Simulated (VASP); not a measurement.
Wanted: the native input for a VASP 6.6.1 run.

```yaml
Task: relaxation of cell and atoms
Functional: PBE
Potentials_or_basis: VASP PAW PBE potentials, release 64 (Ga_d, Sn_d, O)
Cutoff: 520 eV
k_mesh: 6 × 6 × 3
Occupations: gaussian, width 0.15 eV
Spin: no spin polarisation
Further_INCAR_settings: PREC = Normal; LREAL = Auto; ALGO = Fast; EDIFF = 1e-05; ISYM = 0; IBRION = 2; EDIFFG = -0.03; NSW = 110; ISIF = 3
```

The structure of Ga2SnO lies in POSCAR:

```
Ga2SnO
1.0
    4.0038789400      0.0029275500      0.0527046800
    0.0029275500      4.0759771000     -0.0649516700
    0.1411855500     -0.1739928500     10.4147606900
Ga Sn O
4 2 2
Direct
    0.0203367300      0.4958935500      0.5822751100
    0.5133214800      0.0148326000      0.4120755800
    0.5006046100      0.9959079800      0.9030247200
    0.9475307400      0.4440606500      0.1083646000
    0.0108132000      0.4852225300      0.8500626100
    0.4582938400      0.9864003400      0.1566451100
    0.0230381200      0.9947193700      0.4914798200
    0.4696239500      0.4845682000      0.5026023600
```

The cell was built by a generator and needn't be a form met in nature.

The input as run:

INCAR

```
PREC = Normal
ENCUT = 520
EDIFF = 1E-5
ISMEAR = 0
SIGMA = 0.15
LREAL = Auto
LASPH = T
NELM = 80
ALGO = Fast
ISIF = 3
LWAVE = F
LCHARG = F
GGA = PE
IBRION = 2
NSW = 110
EDIFFG = -0.03
ISYM = 0
KPAR = 4
```

KPOINTS

```
regular mesh
0
Gamma
  6 6 3
```

Potentials or basis: VASP PAW PBE potentials, release 64 (Ga_d, Sn_d, O).

Command:

```console
$ cat potpaw_PBE.64/Ga_d/POTCAR potpaw_PBE.64/Sn_d/POTCAR potpaw_PBE.64/O/POTCAR > POTCAR
$ mpirun -np 4 vasp_std > vasp.out
```

It gave:

```json
{
 "Relaxed volume": "19.46 Å³/atom",
 "Relaxed cell": "a = 3.871 Å, b = 3.871 Å, c = 10.390 Å, α = 90.06°, β = 90.11°, γ = 89.98°",
 "Space group after relaxing (to 0.05 Å)": "P1 (No. 1)",
 "Energy gained by relaxing": "108.0 meV/atom",
 "Ionic steps": "30",
 "Pressure after relaxing": "0.0 GPa",
 "Largest force after relaxing": "0.027 eV/Å",
 "Band gap on the k mesh": "none (metal or under the smearing width)"
}
```

Run time: 8.2 min on 4 MPI ranks on Intel(R) Xeon(R) 6975P-C (Granite Rapids), on a shared host, peak memory 0.41 GiB a rank.

Refining the calculation:

There is a warning in the output of the VASP run above:

```
You have a (more or less) 'small supercell' and for smaller cells
it is recommended to use the reciprocal-space projection scheme!
The real-space optimization is not efficient for small cells and it
is also less accurate ...
Therefore, set LREAL=.FALSE. in the INCAR file.
```

LREAL = Auto evaluates the projectors on a real-space grid. That approximation is meant to save time in large cells, and LREAL = .FALSE. avoids its error.

The run was repeated with this line in the INCAR, and nothing else changed:

```
LREAL = .FALSE.
```

The warning no longer appears.

|  | first run | second run |
| --- | --- | --- |
| relaxed volume per atom (Å³) | 19.46 | 19.50 |
| relaxed length of the first cell vector (Å) | 3.871 | 3.875 |
| relaxed length of the second cell vector (Å) | 3.871 | 3.870 |
| relaxed length of the third cell vector (Å) | 10.390 | 10.402 |

Here the values hardly move, which could only be known by checking.

Both runs used VASP 6.6.1, the later one in a build with local bug fixes. The second took 45 min on one core of an Intel Xeon Platinum 8375C, on a shared host.
